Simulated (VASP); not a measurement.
# InP (F-43m) in VASP: a series of runs, part 2 of 2

VASP 6.6.1.

## Step 4: Dielectric tensor, r2SCAN (strain -2.0%)

Input file INCAR:

```
SYSTEM = InP
PREC = Accurate
ENCUT = 520
EDIFF = 1E-8
ISMEAR = 0
SIGMA = 0.01
LREAL = .False.
LASPH = .True.
NELM = 100
ALGO = Normal
ISIF = 2
LWAVE = .False.
LCHARG = .False.
METAGGA = R2SCAN
LMIXTAU = .True.
LCALCEPS = .True.
```

Input file KPOINTS:

```
regular mesh
0
Gamma
  6 6 6
  0 0 0
```

Input file POSCAR:

```
InP
1.0
    0.0000000000      2.8947118821      2.8947118821
    2.8947118821      0.0000000000      2.8947118821
    2.8947118821      2.8947118821      0.0000000000
In P
1 1
Direct
    0.0000000000      0.0000000000      0.0000000000
    0.2500000000      0.2500000000      0.2500000000
```

Potentials or basis: VASP PAW PBE potentials, release 64 (In_d, P).

On the command line:

```bash
> cat potpaw_PBE.64/In_d/POTCAR potpaw_PBE.64/P/POTCAR > POTCAR
> mpirun -np 1 vasp_std > vasp.out
```

OUTCAR:

```text
SYSTEM = InP
   PREC = Accurate
   ENCUT = 520
   EDIFF = 1E-8
   ISMEAR = 0
   LREAL = .False.
   LASPH = .True.
   NELM = 100
   ISIF = 2
   METAGGA = R2SCAN

 ion  position               nearest neighbor table
   1  0.000  0.000  0.000-   2 2.51   2 2.51   2 2.51   2 2.51
   2  0.250  0.250  0.250-   1 2.51   1 2.51   1 2.51   1 2.51

  LATTYP: Found a face centered cubic cell.
 ALAT       =     5.7894237642

  Lattice vectors:

 A1 = (   0.0000000000,   2.8947118821,   2.8947118821)
 A2 = (   2.8947118821,   0.0000000000,   2.8947118821)
 A3 = (   2.8947118821,   2.8947118821,   0.0000000000)

Analysis of symmetry for initial positions (statically):
=====================================================================
 Subroutine PRICEL returns:
 Original cell was already a primitive cell.

 Routine SETGRP: Setting up the symmetry group for a
 face centered cubic supercell.

 Subroutine GETGRP returns: Found 24 space group operations
[... 569 lines left out ...]

 PIEZOELECTRIC TENSOR (including local field effects) (C/m^2)
          XX          YY          ZZ          XY          YZ          ZX
  --------------------------------------------------------------------------------
  x     0.00000     0.00000     0.00000     0.00000    -0.77246    -0.00000
  y     0.00000    -0.00000     0.00000     0.00000     0.00000    -0.77246
  z     0.00000     0.00000     0.00000    -0.77246     0.00000     0.00000

 BORN EFFECTIVE CHARGES (including local field effects) (in |e|, cummulative output)
 ---------------------------------------------------------------------------------
 ion    1
    1     2.48783     0.00000     0.00000
    2     0.00000     2.48783    -0.00000
    3    -0.00000     0.00000     2.48783
 ion    2
    1    -2.48783    -0.00000    -0.00000
    2     0.00000    -2.48783    -0.00000
    3     0.00000     0.00000    -2.48783

  FORCE on cell =-STRESS in cart. coord.  units (eV):
  Direction    XX          YY          ZZ          XY          YZ          ZX
  --------------------------------------------------------------------------------------
  -------------------------------------------------------------------------------------
  Total        1.3909131      1.3909131      1.3909131      0.0000000      0.0000000     -0.0000000
  in kB       45.9372033     45.9372033     45.9372033      0.0000000      0.0000000     -0.0000000
  external PRESSURE =      45.9372033 kB  Pullay stress =       0.0000000 kB

 VOLUME and BASIS-vectors are now :
 -----------------------------------------------------------------------------
  energy-cutoff  :      520.00
  volume of cell :       48.51
      direct lattice vectors                 reciprocal lattice vectors
     0.000000000  2.894711882  2.894711882    -0.172728762  0.172728762  0.172728762
     2.894711882  0.000000000  2.894711882     0.172728762 -0.172728762  0.172728762
     2.894711882  2.894711882  0.000000000     0.172728762  0.172728762 -0.172728762

 POSITION                                       TOTAL-FORCE (eV/Angst)
 -----------------------------------------------------------------------------------
      0.00000      0.00000      0.00000        -0.000000      0.000000     -0.000000
      1.44736      1.44736      1.44736         0.000000     -0.000000      0.000000
 -----------------------------------------------------------------------------------
    total drift:                               -0.000001     -0.000001     -0.000001

  FREE ENERGIE OF THE ION-ELECTRON SYSTEM (eV)
  ---------------------------------------------------
  free  energy   TOTEN  =       -32.2477172347 eV

  energy  without entropy=      -32.2477172347  energy(sigma->0) =      -32.24771723
```

OSZICAR:

```text
N       E                     dE             d eps       ncg     rms          rms(c)
DAV:   1     0.964711879856E+02    0.96471E+02   -0.90650E+03   416   0.164E+03
DAV:   2    -0.260249838879E+02   -0.12250E+03   -0.11984E+03   421   0.358E+02
[... lines left out ...]
DMP:  17    -0.322477171616E+02   -0.32413E-07   -0.25748E-07   884   0.266E-07   0.727E-07
DMP:  18    -0.322477171853E+02   -0.23717E-07   -0.19113E-07   884   0.198E-07   0.540E-07
DMP:  19    -0.322477172032E+02   -0.17856E-07   -0.14399E-07   884   0.148E-07   0.407E-07
DMP:  20    -0.322477172166E+02   -0.13424E-07   -0.10893E-07   884   0.112E-07   0.309E-07
DMP:  21    -0.322477172269E+02   -0.10326E-07   -0.82629E-08   884   0.844E-08   0.235E-07
DMP:  22    -0.322477172347E+02   -0.77753E-08   -0.62779E-08   884   0.639E-08   0.179E-07
   1 F= -.32247717E+02 E0= -.32247717E+02  d E =-.344805E-14
```

stdout:

```text
POSCAR found type information on POSCAR InP
 POSCAR found :  2 types and       2 ions
 scaLAPACK will be used
 -----------------------------------------------------------------------------
|                                                                             |
[... 110 lines left out ...]
 p_tot=(  0.724E+01  0.726E+01  0.724E+01 )
dp_tot=(  0.356E-04  0.177E-01  0.357E-04 )  diag[e(oo)]=(    ---    7.58463    ---   )
 p_tot=(  0.724E+01  0.726E+01  0.724E+01 )
dp_tot=(  0.319E-04  0.188E-01  0.324E-04 )  diag[e(oo)]=(    ---    8.02184    ---   )
 p_tot=(  0.724E+01  0.726E+01  0.724E+01 )
dp_tot=(  0.281E-04  0.195E-01  0.287E-04 )  diag[e(oo)]=(    ---    8.26796    ---   )
 p_tot=(  0.724E+01  0.726E+01  0.724E+01 )
dp_tot=(  0.268E-04  0.199E-01  0.272E-04 )  diag[ [...]
```

It took 23 min on 1 thread of Intel Xeon 6975P-C (Granite Rapids), shared host; peak memory 0.32 GiB.

What came out:

```yaml
Band_gap_on_the_k_mesh: 1.38 eV
Electronic_dielectric_tensor_diagonal: 8.78
Born_charges_mean_of_the_diagonal: In +2.49; P -2.49 e
```

Levels at points of the mesh, in eV from the valence-band top:
| k point | band 6 | band 7 | band 8 | band 9 | band 10 | band 11 | band 12 | band 13 |
| --- | --- | --- | --- | --- | --- | --- | --- | --- |
| (0.00, 0.00, 0.00) | -12.27 | 0.00 | 0.00 | 0.00 | 1.38 | 4.43 | 4.43 | 4.43 |
| (0.50, 0.00, 0.00) | -10.33 | -6.09 | -1.07 | -1.07 | 1.96 | 5.16 | 5.16 | 7.62 |
| (0.50, 0.50, 0.00) | -9.61 | -6.05 | -2.54 | -2.54 | 1.94 | 2.54 | 10.15 | 10.57 |

Electronic dielectric tensor:
```
8.78 0.00 0.00
0.00 8.78 0.00
0.00 0.00 8.78
```

Born effective charge tensors (e):
atom 1, In
```
2.49 0.00 0.00
0.00 2.49 0.00
0.00 0.00 2.49
```
atom 2, P
```
-2.49  0.00  0.00
 0.00 -2.49  0.00
 0.00  0.00 -2.49
```

Dipole moments of the cell (e·Å, modulo the quantum; the electronic one includes what the last applied field induces): ionic 7.237, 7.237, 7.237; electronic 0.007, 0.007, 0.028

Caveat: the cell differs from its parent crystal (strain -2.0%); the PAW data sets were made with another functional, which shifts forces and pressure a little; spin-orbit coupling is left out, which moves the levels of the heavy elements.

## Step 5: Dielectric tensor, r2SCAN (strain -1.0%)

Input file INCAR:

```
SYSTEM = InP
PREC = Accurate
ENCUT = 520
EDIFF = 1E-8
ISMEAR = 0
SIGMA = 0.01
LREAL = .FALSE.
LASPH = .TRUE.
NELM = 60
ALGO = Normal
ISIF = 2
LWAVE = .FALSE.
LCHARG = .FALSE.
METAGGA = R2SCAN
LMIXTAU = .TRUE.
LCALCEPS = .TRUE.
```

Input file KPOINTS:

```
regular mesh
0
G
  6 6 6
  0 0 0
```

Input file POSCAR:

```
InP
1.0
    0.0000000000      2.9242497585      2.9242497585
    2.9242497585      0.0000000000      2.9242497585
    2.9242497585      2.9242497585      0.0000000000
In P
1 1
Direct
    0.0000000000      0.0000000000      0.0000000000
    0.2500000000      0.2500000000      0.2500000000
```

Potentials or basis: VASP PAW PBE potentials, release 64 (In_d, P).

On the command line:

```bash
> cat potpaw_PBE.64/In_d/POTCAR potpaw_PBE.64/P/POTCAR > POTCAR
> mpirun -np 1 vasp_std > vasp.out
```

OUTCAR:

```text
SYSTEM = InP
   PREC = Accurate
   ENCUT = 520
   EDIFF = 1E-8
   ISMEAR = 0
   LREAL = .FALSE.
   LASPH = .TRUE.
   NELM = 60
   ISIF = 2
   METAGGA = R2SCAN

 ion  position               nearest neighbor table
   1  0.000  0.000  0.000-   2 2.53   2 2.53   2 2.53   2 2.53
   2  0.250  0.250  0.250-   1 2.53   1 2.53   1 2.53   1 2.53

  LATTYP: Found a face centered cubic cell.
 ALAT       =     5.8484995170

  Lattice vectors:

 A1 = (   0.0000000000,   2.9242497585,   2.9242497585)
 A2 = (   2.9242497585,   0.0000000000,   2.9242497585)
 A3 = (   2.9242497585,   2.9242497585,   0.0000000000)

Analysis of symmetry for initial positions (statically):
=====================================================================
 Subroutine PRICEL returns:
 Original cell was already a primitive cell.

 Routine SETGRP: Setting up the symmetry group for a
 face centered cubic supercell.

 Subroutine GETGRP returns: Found 24 space group operations
[... 569 lines left out ...]

 PIEZOELECTRIC TENSOR (including local field effects) (C/m^2)
          XX          YY          ZZ          XY          YZ          ZX
  --------------------------------------------------------------------------------
  x     0.00000     0.00000     0.00000     0.00000    -0.78638     0.00000
  y    -0.00000    -0.00000    -0.00000     0.00000     0.00000    -0.78638
  z     0.00000     0.00000     0.00000    -0.78638     0.00000     0.00000

 BORN EFFECTIVE CHARGES (including local field effects) (in |e|, cummulative output)
 ---------------------------------------------------------------------------------
 ion    1
    1     2.53058     0.00000    -0.00000
    2     0.00000     2.53058    -0.00000
    3     0.00000     0.00000     2.53058
 ion    2
    1    -2.53058     0.00000     0.00000
    2     0.00000    -2.53058    -0.00000
    3    -0.00000    -0.00000    -2.53058

  FORCE on cell =-STRESS in cart. coord.  units (eV):
  Direction    XX          YY          ZZ          XY          YZ          ZX
  --------------------------------------------------------------------------------------
  -------------------------------------------------------------------------------------
  Total        0.6440478      0.6440478      0.6440478      0.0000000      0.0000000     -0.0000000
  in kB       20.6326623     20.6326623     20.6326623      0.0000000      0.0000000     -0.0000000
  external PRESSURE =      20.6326623 kB  Pullay stress =       0.0000000 kB

 VOLUME and BASIS-vectors are now :
 -----------------------------------------------------------------------------
  energy-cutoff  :      520.00
  volume of cell :       50.01
      direct lattice vectors                 reciprocal lattice vectors
     0.000000000  2.924249758  2.924249758    -0.170984027  0.170984027  0.170984027
     2.924249758  0.000000000  2.924249758     0.170984027 -0.170984027  0.170984027
     2.924249758  2.924249758  0.000000000     0.170984027  0.170984027 -0.170984027

 POSITION                                       TOTAL-FORCE (eV/Angst)
 -----------------------------------------------------------------------------------
      0.00000      0.00000      0.00000         0.000000      0.000000      0.000000
      1.46212      1.46212      1.46212        -0.000000     -0.000000     -0.000000
 -----------------------------------------------------------------------------------
    total drift:                               -0.000002     -0.000002     -0.000002

  FREE ENERGIE OF THE ION-ELECTRON SYSTEM (eV)
  ---------------------------------------------------
  free  energy   TOTEN  =       -32.2790844314 eV

  energy  without entropy=      -32.2790844314  energy(sigma->0) =      -32.27908443
```

OSZICAR:

```text
N       E                     dE             d eps       ncg     rms          rms(c)
DAV:   1     0.880878092964E+02    0.88088E+02   -0.89399E+03   421   0.155E+03
DAV:   2    -0.276497798440E+02   -0.11574E+03   -0.11180E+03   431   0.333E+02
[... lines left out ...]
DMP:  20    -0.322790843613E+02   -0.26732E-07   -0.22281E-07   884   0.233E-07   0.624E-07
DMP:  21    -0.322790843825E+02   -0.21187E-07   -0.17599E-07   884   0.184E-07   0.493E-07
DMP:  22    -0.322790843992E+02   -0.16734E-07   -0.13924E-07   884   0.145E-07   0.390E-07
DMP:  23    -0.322790844125E+02   -0.13336E-07   -0.11032E-07   884   0.115E-07   0.309E-07
DMP:  24    -0.322790844230E+02   -0.10484E-07   -0.87525E-08   884   0.914E-08   0.245E-07
DMP:  25    -0.322790844314E+02   -0.83685E-08   -0.69495E-08   884   0.725E-08   0.195E-07
   1 F= -.32279084E+02 E0= -.32279084E+02  d E =-.433634E-14
```

stdout:

```text
POSCAR found type information on POSCAR InP
 POSCAR found :  2 types and       2 ions
 scaLAPACK will be used
 -----------------------------------------------------------------------------
|                                                                             |
[... 110 lines left out ...]
 p_tot=(  0.732E+01  0.733E+01  0.732E+01 )
dp_tot=( -0.118E-05  0.555E-02 -0.113E-05 )  diag[e(oo)]=(    ---    3.00723    ---   )
 p_tot=(  0.732E+01  0.733E+01  0.732E+01 )
dp_tot=(  0.196E-04  0.116E-01  0.190E-04 )  diag[e(oo)]=(    ---    5.21184    ---   )
 p_tot=(  0.732E+01  0.734E+01  0.732E+01 )
dp_tot=(  0.389E-04  0.159E-01  0.378E-04 )  diag[e(oo)]=(    ---    6.75550    ---   )
 p_tot=(  0.732E+01  0.734E+01  0.732E+01 )
dp_tot=(  0.429E-04  0.183E-01  0.422E-04 )  diag[ [...]
```

It took 19 min on 1 thread of Intel Xeon 6975P-C (Granite Rapids), shared host; peak memory 0.35 GiB.

What came out:

* Band gap on the k mesh: 1.21 eV
* Electronic dielectric tensor (diagonal): 8.99
* Born charges (mean of the diagonal): In +2.53; P -2.53 e

Levels at points of the mesh, in eV from the valence-band top:
| k point | band 6 | band 7 | band 8 | band 9 | band 10 | band 11 | band 12 | band 13 |
| --- | --- | --- | --- | --- | --- | --- | --- | --- |
| (0.00, 0.00, 0.00) | -12.05 | 0.00 | 0.00 | 0.00 | 1.21 | 4.44 | 4.44 | 4.44 |
| (0.50, 0.00, 0.00) | -10.22 | -5.92 | -1.02 | -1.02 | 1.88 | 5.16 | 5.16 | 7.56 |
| (0.50, 0.50, 0.00) | -9.53 | -5.91 | -2.43 | -2.43 | 1.99 | 2.55 | 9.93 | 10.36 |

Electronic dielectric tensor:
```
8.99 0.00 0.00
0.00 8.99 0.00
0.00 0.00 8.99
```

Born effective charge tensors (e):
atom 1, In
```
2.53 0.00 0.00
0.00 2.53 0.00
0.00 0.00 2.53
```
atom 2, P
```
-2.53  0.00  0.00
 0.00 -2.53  0.00
 0.00  0.00 -2.53
```

Dipole moments of the cell (e·Å, modulo the quantum; the electronic one includes what the last applied field induces): ionic 7.311, 7.311, 7.311; electronic 0.009, 0.009, 0.031

Caveat: the cell differs from its parent crystal (strain -1.0%); the PAW data sets were made with another functional, which shifts forces and pressure a little; spin-orbit coupling is left out, which moves the levels of the heavy elements.

## Step 6: Dielectric tensor, r2SCAN (strain +1.0%)

Input file INCAR:

```
SYSTEM = InP
PREC = Accurate ; ENCUT = 520
EDIFF = 1E-8 ; ISMEAR = 0
SIGMA = 0.01 ; LREAL = .FALSE.
LASPH = .TRUE. ; NELM = 60
ALGO = Normal ; ISIF = 2
LWAVE = .FALSE. ; LCHARG = .FALSE.
METAGGA = R2SCAN ; LMIXTAU = .TRUE.
LCALCEPS = .TRUE.
```

KPOINTS is that of step 5.

Input file POSCAR:

```
InP
1.0
    0.0000000000      2.9833255112      2.9833255112
    2.9833255112      0.0000000000      2.9833255112
    2.9833255112      2.9833255112      0.0000000000
In P
1 1
Direct
    0.0000000000      0.0000000000      0.0000000000
    0.2500000000      0.2500000000      0.2500000000
```

Potentials or basis: VASP PAW PBE potentials, release 64 (In_d, P).

On the command line:

```bash
> cat potpaw_PBE.64/In_d/POTCAR potpaw_PBE.64/P/POTCAR > POTCAR
> mpirun -np 1 vasp_std > vasp.out
```

OUTCAR:

```text
SYSTEM = InP
   PREC = Accurate
   ENCUT = 520
   EDIFF = 1E-8
   ISMEAR = 0
   LREAL = .FALSE.
   LASPH = .TRUE.
   NELM = 60
   ISIF = 2
   METAGGA = R2SCAN

 ion  position               nearest neighbor table
   1  0.000  0.000  0.000-   2 2.58   2 2.58   2 2.58   2 2.58
   2  0.250  0.250  0.250-   1 2.58   1 2.58   1 2.58   1 2.58

  LATTYP: Found a face centered cubic cell.
 ALAT       =     5.9666510224

  Lattice vectors:

 A1 = (   0.0000000000,   2.9833255112,   2.9833255112)
 A2 = (   2.9833255112,   0.0000000000,   2.9833255112)
[... 597 lines left out ...]
    3     0.00000     0.00000    -2.61720

  FORCE on cell =-STRESS in cart. coord.  units (eV):
  Direction    XX          YY          ZZ          XY          YZ          ZX
  --------------------------------------------------------------------------------------
  -------------------------------------------------------------------------------------
  Total       -0.6750026     -0.6750026     -0.6750026      0.0000000     -0.0000000      0.0000000
  in kB      -20.3649862    -20.3649862    -20.3649862      0.0000000     -0.0000000      0.0000000
  external PRESSURE =     -20.3649862 kB  Pullay stress =       0.0000000 kB

 VOLUME and BASIS-vectors are now :
 -----------------------------------------------------------------------------
  energy-cutoff  :      520.00
  volume of cell :       53.10
      direct lattice vectors                 reciprocal lattice vectors
     0.000000000  2.983325511  2.983325511    -0.167598205  0.167598205  0.167598205
     2.983325511  0.000000000  2.983325511     0.167598205 -0.167598205  0.167598205
     2.983325511  2.983325511  0.000000000     0.167598205  0.167598205 -0.167598205

 POSITION                                       TOTAL-FORCE (eV/Angst)
 -----------------------------------------------------------------------------------
      0.00000      0.00000      0.00000         0.000000      0.000000      0.000000
      1.49166      1.49166      1.49166        -0.000000     -0.000000     -0.000000
 -----------------------------------------------------------------------------------
    total drift:                               -0.000003     -0.000003     -0.000003

  FREE ENERGIE OF THE ION-ELECTRON SYSTEM (eV)
  ---------------------------------------------------
  free  energy   TOTEN  =       -32.2783814522 eV

  energy  without entropy=      -32.2783814522  energy(sigma->0) =      -32.27838145
```

stdout:

```text
POSCAR found type information on POSCAR InP
 POSCAR found :  2 types and       2 ions
 scaLAPACK will be used
 -----------------------------------------------------------------------------
|                                                                             |
[... 110 lines left out ...]
|           W    W   A  A   R    R  NN   N  II  NN   N  G    G  !!!           |
|           W    W  A    A  R    R  N N  N  II  N N  N  G       !!!           |
|           W WW W  AAAAAA  RRRRR   N  N N  II  N  N N  G  GGG   !            |
|           WW  WW  A    A  R   R   N   NN  II  N   NN  G    G                |
|           W    W  A    A  R    R  N    N  II  N    N   GGGG   !!!           |
|                                                                             |
|     One or more components of EFIELD_PEAD are too large for comfort. In     |
|     all probabil
```

Run time: 25 min. Hardware: 1 thread of Intel Xeon 6975P-C (Granite Rapids), shared host; peak memory 0.35 GiB.

What came out:

* Band gap on the k mesh: 0.85 eV
* Electronic dielectric tensor (diagonal): 9.59
* Born charges (mean of the diagonal): In +2.62; P -2.62 e

Levels at points of the mesh, in eV from the valence-band top:
| k point | band 6 | band 7 | band 8 | band 9 | band 10 | band 11 | band 12 | band 13 |
| --- | --- | --- | --- | --- | --- | --- | --- | --- |
| (0.00, 0.00, 0.00) | -11.64 | 0.00 | 0.00 | 0.00 | 0.85 | 4.43 | 4.43 | 4.43 |
| (0.50, 0.00, 0.00) | -10.01 | -5.60 | -0.93 | -0.93 | 1.72 | 5.15 | 5.15 | 7.42 |
| (0.50, 0.50, 0.00) | -9.39 | -5.65 | -2.23 | -2.23 | 2.09 | 2.54 | 9.52 | 9.94 |

Electronic dielectric tensor:
```
9.59 0.00 0.00
0.00 9.59 0.00
0.00 0.00 9.59
```

Born effective charge tensors (e):
atom 1, In
```
2.62 0.00 0.00
0.00 2.62 0.00
0.00 0.00 2.62
```
atom 2, P
```
-2.62  0.00  0.00
 0.00 -2.62  0.00
 0.00  0.00 -2.62
```

Dipole moments of the cell (e·Å, modulo the quantum; the electronic one includes what the last applied field induces): ionic 7.458, 7.458, 7.458; electronic 0.014, 0.014, 0.039

Caveat: the cell differs from its parent crystal (strain +1.0%); the PAW data sets were made with another functional, which shifts forces and pressure a little; spin-orbit coupling is left out, which moves the levels of the heavy elements.

## Step 7: Summary

```tsv
cell	gap on the mesh (eV)
a = 4.010 Å, angles 60.0°, 2 atoms	1.74
a = 4.052 Å, angles 60.0°, 2 atoms	1.56
a = 4.094 Å, angles 60.0°, 2 atoms	1.38
a = 4.136 Å, angles 60.0°, 2 atoms	1.21
a = 4.219 Å, angles 60.0°, 2 atoms	0.85
```

Alike in all rows: task dielectric tensor; level r2SCAN; potentials or basis VASP PAW PBE potentials, release 64 (In_d, P); no spin polarisation; k mesh 6 × 6 × 6; cutoff (eV) 520; smearing gaussian 0.01 eV.

Caveats: the PAW data sets were made with another functional, which shifts forces and pressure a little; spin-orbit coupling is left out, which moves the levels of the heavy elements.

Total energies depend on the potentials used, so only differences within one code and one set of settings carry meaning.

Refining the calculation:

The output of some of the VASP runs behind these results holds a warning:

```
One or more components of EFIELD_PEAD are too large for comfort. In
all probability, you are too near to the onset of Zener tunneling.
Possible SOLUTIONS:
) Choose a smaller electric field.
) Use a less dense grid of k-points.
```

The finite field is too strong for this gap and k mesh. Near the onset of Zener tunnelling the polarised state is no longer stable, and the response needn't be linear. A weaker field also needs a tight EDIFF, as the signal shrinks with it.

Each run in the table below was done again with the change shown and all else as before. The warning no longer appears. No other runs are compared here.

| run | change | quantity | first run | second run |
| --- | --- | --- | --- | --- |
| InP, r2SCAN, 6×6×6 mesh, input cell of 26.55 Å³ per atom | EFIELD_PEAD default → 0.002 0.002 0.002 | electronic dielectric constant, mean of the diagonal | 9.59 | 9.41 |
| InP, r2SCAN, 6×6×6 mesh, input cell of 25.01 Å³ per atom | EFIELD_PEAD default → 0.002 0.002 0.002 | electronic dielectric constant, mean of the diagonal | 8.99 | 8.90 |
| InP, r2SCAN, 6×6×6 mesh, input cell of 24.26 Å³ per atom | EFIELD_PEAD default → 0.002 0.002 0.002 | largest Born charge in size, mean of the diagonal (e) | 2.49 | 2.50 |

The weaker fields' signals are nearer the noise of the electronic convergence, so the differences are a guide to the uncertainty rather than corrections.

All runs used VASP 6.6.1, the later ones in a build with local bug fixes. The second runs took 13 min to 27 min each on one core of an Intel Xeon, on a shared host.
